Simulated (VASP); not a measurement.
## Si3Ge: single point with PBE

Crystal: Si3Ge.

```
Si Ge
1.0
     7.82328    0.00000    0.00000
     0.00000    3.91164    0.00000
     0.00000    0.00000    5.52845
Si Ge
6 2
Cartesian
  1.9558 1.9558 2.7642
  5.8675 1.9558 2.7642
  1.9558 0.0000 4.1139
  5.8675 0.0000 4.1139
  0.0000 1.9558 1.4146
  3.9116 1.9558 1.4146
  0.0000 0.0000 0.0000
  3.9116 0.0000 0.0000
```

The cell was built by a generator and needn't be a form met in nature.

```
Program                : VASP 6.6.1
Task                   : single point
Functional             : PBE
Potentials or basis    : VASP PAW PBE potentials, release 64 (Si, Ge_d)
Cutoff                 : 520 eV
k mesh                 : 3 × 6 × 4
Occupations            : gaussian, width 0.15 eV
Spin                   : no spin polarisation
Further INCAR settings : PREC = Normal; LREAL = Auto; ALGO = Fast; EDIFF = 1e-05; NBANDS = 36
```

| Quantity | Value |
| --- | --- |
| Pressure | -0.1 GPa |
| Largest force | 0.010 eV/Å |
| Band gap on the k mesh | 0.38 eV |

Forces in eV/Å, atoms in the order of the input:
```
Si   0.000  0.000  0.000
Si   0.000  0.000  0.000
Si   0.000  0.000 -0.010
Si   0.000  0.000 -0.010
Si   0.000  0.000  0.010
Si   0.000  0.000  0.010
Ge   0.000  0.000  0.000
Ge   0.000  0.000  0.000
```

Stress tensor (GPa, compression positive):
```
 0.02  0.00  0.00
 0.00  0.02  0.00
 0.00  0.00 -0.29
```

Levels at points of the mesh, in eV from the valence-band top:
```
           k point  band 23  band 24  band 25  band 26  band 27  band 28  band 29  band 30
(0.00, 0.00, 0.00)    -1.21    -0.05     0.00     0.00     0.68     0.84     2.14     2.25
(0.00, 0.50, 0.00)    -2.85    -2.79    -1.52    -1.21     0.38     0.84     0.84     1.01
(0.00, 0.00, 0.50)    -1.43    -1.26    -1.22    -1.06     0.89     0.92     1.26     1.33
(0.00, 0.50, 0.50)    -1.43    -1.26    -1.22    -1.06     0.89     1.33     3.21     3.34
```

It took 2 min on 1 thread of Intel(R) Xeon(R) Platinum 8375C CPU @ 2.90GHz (Ice Lake), on a shared host, peak memory 0.23 GiB.

Caveat: an odd mesh through Γ misses points on the zone boundary, where band edges often lie.

A second look at the settings:

There is a warning in the output of the VASP run above:

```
You have a (more or less) 'small supercell' and for smaller cells
it is recommended to use the reciprocal-space projection scheme!
The real-space optimization is not efficient for small cells and it
is also less accurate ...
Therefore, set LREAL=.FALSE. in the INCAR file.
```

LREAL = Auto evaluates the projectors on a real-space grid. That approximation is meant to save time in large cells, and LREAL = .FALSE. avoids its error.

So the calculation was run again with this line in the INCAR, and nothing else changed:

```
LREAL = .FALSE.
```

The warning no longer appears.

|  | first run | second run |
| --- | --- | --- |
| gap on the k mesh (eV) | 0.38 | 0.38 |
| largest force on an atom (eV/Å) | 0.010 | 0.002 |

Here the changes are small in absolute terms, which could only be known by checking.

Both runs used VASP 6.6.1, the later one in a build with local bug fixes. The second took 42 s on one core of an Intel Xeon 6975P-C, on a shared host.

The run was started with:

```sh
cat potpaw_PBE.64/Si/POTCAR potpaw_PBE.64/Ge_d/POTCAR > POTCAR
mpirun -np 1 vasp_std > vasp.out
```
